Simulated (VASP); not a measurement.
# NbP (I4_1md) in VASP: a series of runs

Runs on NbP. Level: PBE. Tasks: single point.

Everything below comes from runs of VASP 6.6.1. Logs are shortened: lines on timing, memory, paths and dates and some standing lists are left out, and cuts for length are marked.

### Step 1. The crystal as given

The structure is tetragonal, space group I4_1md (No. 109). Conventional cell: a = 3.350 Å, b = 3.350 Å, c = 11.480 Å, α = 90.00°, β = 90.00°, γ = 90.00°. Nb (site symmetry 2mm) is surrounded by 6 P at 2.55 Å. P (site symmetry 2mm) is surrounded by 6 Nb at 2.55 Å.

The cell is a database's computed one.

### Step 2. Single point, PBE

File INCAR:

```
SYSTEM = NbP
PREC = Accurate
ENCUT = 520
EDIFF = 1E-7
ISMEAR = 0
SIGMA = 0.1
LREAL = .False.
LASPH = .True.
NELM = 80
ALGO = Normal
ISIF = 2
LWAVE = .False.
LCHARG = .False.
GGA = PE
NBANDS = 26
```

File KPOINTS:

```
Automatic mesh
0
Gamma
  18 18 18
  0 0 0
```

File POSCAR:

```
NbP
1.0
   -1.6749232500      1.6749232500      5.7401081800
    1.6749232500     -1.6749232500      5.7401081800
    1.6749232500      1.6749232500     -5.7401081800
Nb P
2 2
Direct
    0.7498808000      0.7498808000      0.0000000000
    0.4998808000      0.9998808000      0.5000000000
    0.3327477700      0.3327477700      0.0000000000
    0.0827477800      0.5827477800      0.5000000000
```

Potentials or basis: VASP PAW PBE potentials, release 64 (Nb_sv, P).

Command:

```
> cat potpaw_PBE.64/Nb_sv/POTCAR potpaw_PBE.64/P/POTCAR > POTCAR
> mpirun -np 1 vasp_std > vasp.out
```

OUTCAR:

```text
SYSTEM = NbP
   PREC = Accurate
   ENCUT = 520
   EDIFF = 1E-7
   ISMEAR = 0
   LREAL = .False.
   LASPH = .True.
   NELM = 80
   ISIF = 2
   GGA = PE

 ion  position               nearest neighbor table
   1  0.750  0.750  0.000-   4 2.55   4 2.55   3 2.55   3 2.55   3 2.55   3 2.55
   2  0.500  1.000  0.500-   3 2.55   3 2.55   4 2.55   4 2.55   4 2.55   4 2.55
   3  0.333  0.333  0.000-   2 2.55   2 2.55   1 2.55   1 2.55   1 2.55   1 2.55
   4  0.083  0.583  0.500-   1 2.55   1 2.55   2 2.55   2 2.55   2 2.55   2 2.55

  LATTYP: Found a body centered tetragonal cell.
 ALAT       =     3.3498465000
 C/A-ratio  =     3.4270872889

  Lattice vectors:

 A1 = (  -1.6749232500,   1.6749232500,   5.7401081800)
 A2 = (   1.6749232500,  -1.6749232500,   5.7401081800)
 A3 = (   1.6749232500,   1.6749232500,  -5.7401081800)

Analysis of symmetry for initial positions (statically):
=====================================================================
 Subroutine PRICEL returns:
 Original cell was already a primitive cell.

 Routine SETGRP: Setting up the symmetry group for a
 body centered tetragonal supercell.

 Subroutine GETGRP returns: Found  8 space group operations
 (whereof  4 operations were pure point group operations)
 out of a pool of 16 trial point group operations.

The static configuration has the point symmetry C_2v.
 The point group associated with its full space group is C_4v.

Analysis of symmetry for dynamics (positions and initial velocities):
=====================================================================
 Subroutine PRICEL returns:
 Original cell was already a primitive cell.

 Routine SETGRP: Setting up the symmetry group for a
 body centered tetragonal supercell.

 Subroutine GETGRP returns: Found  8 space group operations
 (whereof  4 operations were pure point group operations)
 out of a pool of 16 trial point group operations.

The dynamic configuration has the point symmetry C_2v.
 The point group associated with its full space group is C_4v.

 Subroutine INISYM returns: Found  8 space group operations
 (whereof  4 operations are pure point group operations),
 and found     1 'primitive' translations

----------------------------------------------------------------------------------------

                                     Primitive cell

  volume of cell :      64.4125

  direct lattice vectors                    reciprocal lattice vectors
    -1.674923250  1.674923250  5.740108180     0.000000000  0.298521141  0.087106372
     1.674923250 -1.674923250  5.740108180     0.298521141  0.000000000  0.087106372
     1.674923250  1.674923250 -5.740108180     0.298521141  0.298521141  0.000000000

  length of vectors
     6.209635875  6.209635875  6.209635875     0.310970082  0.310970082  0.422172647

  position of ions in fractional coordinates (direct lattice)
     0.749880800  0.749880800  0.000000000
     0.499880800  0.999880800  0.500000000
     0.332747770  0.332747770  0.000000000
     0.082747780  0.582747780  0.500000000

  ion indices of the primitive-cell ions
   primitive index   ion index
                 1           1
                 2           2
                 3           3
                 4           4

----------------------------------------------------------------------------------------

 KPOINTS: Automatic mesh

Automatic generation of k-mesh.
 Grid dimensions read from file:
 generate k-points for:   18   18   18

 Generating k-lattice:

  Cartesian coordinates                     Fractional coordinates (reciprocal lattice)
     0.000000000  0.016584508  0.004839243     0.055555556 -0.000000000  0.000000000
     0.016584508  0.000000000  0.004839243    -0.000000000  0.055555556  0.000000000
     0.016584508  0.016584508  0.000000000     0.000000000  0.000000000  0.055555556

  Length of vectors
     0.017276116  0.017276116  0.023454036

  Shift w.r.t. Gamma in fractional coordinates (k-lattice)
     0.000000000  0.000000000  0.000000000

 Subroutine IBZKPT returns following result:
 ===========================================

 Found    480 irreducible k-points:

 Following reciprocal coordinates:
            Coordinates               Weight
  0.000000  0.000000  0.000000      1.000000
  0.055556  0.000000 -0.000000      8.000000
  0.111111  0.000000 -0.000000      8.000000
  0.166667  0.000000 -0.000000      8.000000
  0.222222  0.000000 -0.000000      8.000000
  0.277778  0.000000 -0.000000      8.000000
[... 16 lines left out ...]
 -0.277778  0.055556  0.000000     16.000000
 -0.222222  0.055556  0.000000     16.000000
 [... further k-points ...]
   k-points           NKPTS =    480   k-points in BZ     NKDIM =    480   number of bands    NBANDS=     26
   number of dos      NEDOS =    301   number of ions     NIONS =      4
   total plane-waves  NPLWV = 110592
   dimension x,y,z NGX =    48 NGY =   48 NGZ =   48
   dimension x,y,z NGXF=    96 NGYF=   96 NGZF=   96
   ions per type =               2   2
   NGX,Y,Z   is equivalent  to a cutoff of  12.85, 12.85, 12.85 a.u.
   NGXF,Y,Z  is equivalent  to a cutoff of  25.70, 25.70, 25.70 a.u.
 SYSTEM =  NbP
   PREC   = accura    normal or accurate (medium, high low for compatibility)
   ISTART =      0    job   : 0-new  1-cont  2-samecut
   ICHARG =      2    charge: 1-file 2-atom 10-const
   ISPIN  =      1    spin polarized calculation?
   LNONCOLLINEAR =      F non collinear calculations
   LSORBIT =      F    spin-orbit coupling
   LASPH  =      T    aspherical Exc in radial PAW
   ENCUT  =  520.0 eV  38.22 Ry    6.18 a.u.  11.55 11.55 11.55*2*pi/ulx,y,z
   NELM   =     80;   NELMIN=  2; NELMDL= -5     # of ELM steps
   EDIFF  = 0.1E-06   stopping-criterion for ELM
   LREAL  =      F    real-space projection
   EDIFFG = 0.1E-05   stopping-criterion for IOM
   NSW    =      0    number of steps for IOM
   IBRION =     -1    ionic relax: 0-MD 1-quasi-New 2-CG
   NFREE  =      0    steps in history (QN), initial steepest desc. (CG)
   ISIF   =      2    stress and relaxation
   ISYM   =      2    0-nonsym 1-usesym 2-fastsym
   POTIM  = 0.5000    time-step for ionic-motion
   TEBEG  =    0.0;   TEEND  =   0.0 temperature during run
   PSTRESS=    0.0 pullay stress
   NELECT =      36.0000    total number of electrons
   NUPDOWN=      -1.0000    fix difference up-down
   EMIN   =  10.00;   EMAX   =-10.00  energy-range for DOS
   EFERMI =   0.00;   METHOD = LEGACY
   ISMEAR =     0;   SIGMA  =   0.10  broadening in eV -4-tet -1-fermi 0-gaus
   EFERMI_NEDOS =   21; number of points for ismear=-14 and -15
   IALGO  =     38    algorithm
   IMIX   =      4    mixing-type and parameters
     AMIX     =   0.40;   BMIX     =  1.00
     AMIX_MAG =   1.60;   BMIX_MAG =  1.00
  volume/ion in A,a.u.               =      16.10       108.67
  Fermi-wavevector in a.u.,A,eV,Ry     =   1.348504  2.548304 24.741706  1.818464
  Thomas-Fermi vector in A             =   2.476168
   LORBIT       =      0    0 simple, 1 ext, 2 COOP (PROOUT), +10 PAW based schemes
   GGA     = PE    functional components
   LHFCALC =     F    Hartree Fock is set to
   AEXX    =    0.0000 exact exchange contribution
   IVDW    =     0    specifies the selected vdW correction
   LEPSILON=     F    determine dielectric tensor
   LRPA    =     F    only Hartree local field effects (RPA)
 non-spin polarized calculation
 Gauss-broadening in eV      SIGMA  =   0.10
  energy-cutoff  :      520.00
  volume of cell :       64.41
 maximum number of plane-waves:      1756
 NGX is ok and might be reduce to    48
   NGX = 23   NGY = 23   NGZ = 23

 number of electron      35.9999999 magnetization

 Free energy of the ion-electron system (eV)
  ---------------------------------------------------
  ext. energy  EPLUGINS =         0.00000000
  ---------------------------------------------------
  free energy    TOTEN  =       -35.31909667 eV

  energy without entropy =      -35.31717313  energy(sigma->0) =      -35.31813490

 E-fermi :  10.5632     XC(G=0): -11.9883

 val. band max:       10.5541915880   @ k =  -0.1667  -0.4444   0.1667
 cond. band min:      10.5747861086   @ k =  -0.0556  -0.4444   0.0556
 fundamental gap:      0.0205945206
 Fermi energy:        10.5632378323

 k-point     1 :       0.0000    0.0000    0.0000
  band No.  band energies     occupation
      1     -44.3905      2.00000
      2     -44.3537      2.00000
      3     -20.6496      2.00000
      4     -20.4512      2.00000
      5     -20.4512      2.00000
      6     -20.3093      2.00000
[... 18 lines left out ...]
     25      14.6250      0.00000
     26      14.6250      0.00000

 k-point     2 :       0.0556    0.0000   -0.0000
  band No.  band energies     occupation
      1     -44.3898      2.00000
      2     -44.3534      2.00000
      3     -20.6467      2.00000
      4     -20.4595      2.00000
      5     -20.4505      2.00000
      6     -20.3179      2.00000
[... 18 lines left out ...]
     25      14.5967      0.00000
     26      14.7802      0.00000

 k-point     3 :       0.1111    0.0000   -0.0000
  band No.  band energies     occupation
      1     -44.3877      2.00000
      2     -44.3526      2.00000
      3     -20.6388      2.00000
      4     -20.4831      2.00000
      5     -20.4486      2.00000
      6     -20.3412      2.00000
[... 18 lines left out ...]
     25      14.7125      0.00000
     26      15.1782      0.00000

 k-point     4 :       0.1667    0.0000   -0.0000
  band No.  band energies     occupation
      1     -44.3844      2.00000
      2     -44.3514      2.00000
      3     -20.6278      2.00000
      4     -20.5173      2.00000
      5     -20.4457      2.00000
      6     -20.3748      2.00000
[... 18 lines left out ...]
     25      14.9765      0.00000
     26      15.6915      0.00000
[... 496 lines left out ...]
      1     -44.3711      2.00000
      2     -44.3465      2.00000
      3     -20.6752      2.00000
      4     -20.5607      2.00000
      5     -20.4825      2.00000
      6     -20.4421      2.00000
[... 18 lines left out ...]
     25      15.2407      0.00000
     26      16.8015      0.00000

 k-point    23 :      -0.2778    0.0556    0.0000
  band No.  band energies     occupation
      1     -44.3755      2.00000
      2     -44.3476      2.00000
      3     -20.6396      2.00000
      4     -20.5642      2.00000
      5     -20.4531      2.00000
      6     -20.4456      2.00000
[... 18 lines left out ...]
     25      15.3774      0.00000
     26      16.5186      0.00000

 k-point    24 :      -0.2222    0.0556    0.0000
  band No.  band energies     occupation
      1     -44.3800      2.00000
      2     -44.3491      2.00000
      3     -20.6227      2.00000
      4     -20.5509      2.00000
      5     -20.4498      2.00000
      6     -20.4139      2.00000
[... 18 lines left out ...]
     25      15.2994      0.00000
     26      16.0906      0.00000

 [... further k-points ...]

------------------------ aborting loop because EDIFF is reached ----------------------------------------

  FORCE on cell =-STRESS in cart. coord.  units (eV):
  Direction    XX          YY          ZZ          XY          YZ          ZX
  --------------------------------------------------------------------------------------
  -------------------------------------------------------------------------------------
  Total       -0.5463387     -0.5463387     -0.6962406      0.0000000      0.0000000      0.0000000
  in kB      -13.5894748    -13.5894748    -17.3180908      0.0000000      0.0000000      0.0000000
  external PRESSURE =     -14.8323468 kB  Pullay stress =       0.0000000 kB

 VOLUME and BASIS-vectors are now :
 -----------------------------------------------------------------------------
  energy-cutoff  :      520.00
  volume of cell :       64.41
      direct lattice vectors                 reciprocal lattice vectors
    -1.674923250  1.674923250  5.740108180     0.000000000  0.298521141  0.087106372
     1.674923250 -1.674923250  5.740108180     0.298521141  0.000000000  0.087106372
     1.674923250  1.674923250 -5.740108180     0.298521141  0.298521141  0.000000000

 POSITION                                       TOTAL-FORCE (eV/Angst)
 -----------------------------------------------------------------------------------
      0.00000      0.00000      8.60879         0.000000      0.000000      0.013316
      1.67492      0.00000      5.73874        -0.000000     -0.000000      0.013316
      0.00000      0.00000      3.82002         0.000000      0.000000     -0.013316
      1.67492      0.00000      0.94996        -0.000000     -0.000000     -0.013316
 -----------------------------------------------------------------------------------
    total drift:                               -0.000000     -0.000000      0.000150

  FREE ENERGIE OF THE ION-ELECTRON SYSTEM (eV)
  ---------------------------------------------------
  free  energy   TOTEN  =       -35.3190966677 eV

  energy  without entropy=      -35.3171731298  energy(sigma->0) =      -35.31813490
```

Run time: 26 min. Hardware: 1 thread of Intel Xeon Platinum 8259CL at 2.50GHz (Skylake/Cascade Lake), shared host; peak memory 0.83 GiB.

What came out:

```
Free energy            : -35.3191 eV
Pressure               : -1.5 GPa
Largest force          : 0.013 eV/Å
Band gap on the k mesh : none (metal or under the smearing width)
```

Forces on the atoms (eV/Å):
```
Nb   0.000  0.000  0.013
Nb   0.000  0.000  0.013
P    0.000  0.000 -0.013
P    0.000  0.000 -0.013
```

Stress tensor (GPa, compression positive):
```
-1.36  0.00  0.00
 0.00 -1.36  0.00
 0.00  0.00 -1.73
```

(Part 1 of 2 ends here.)

The «fundamental gap» in VASP's log is the distance between the sampled levels on either side of the Fermi energy, which even a metal has on a finite mesh.
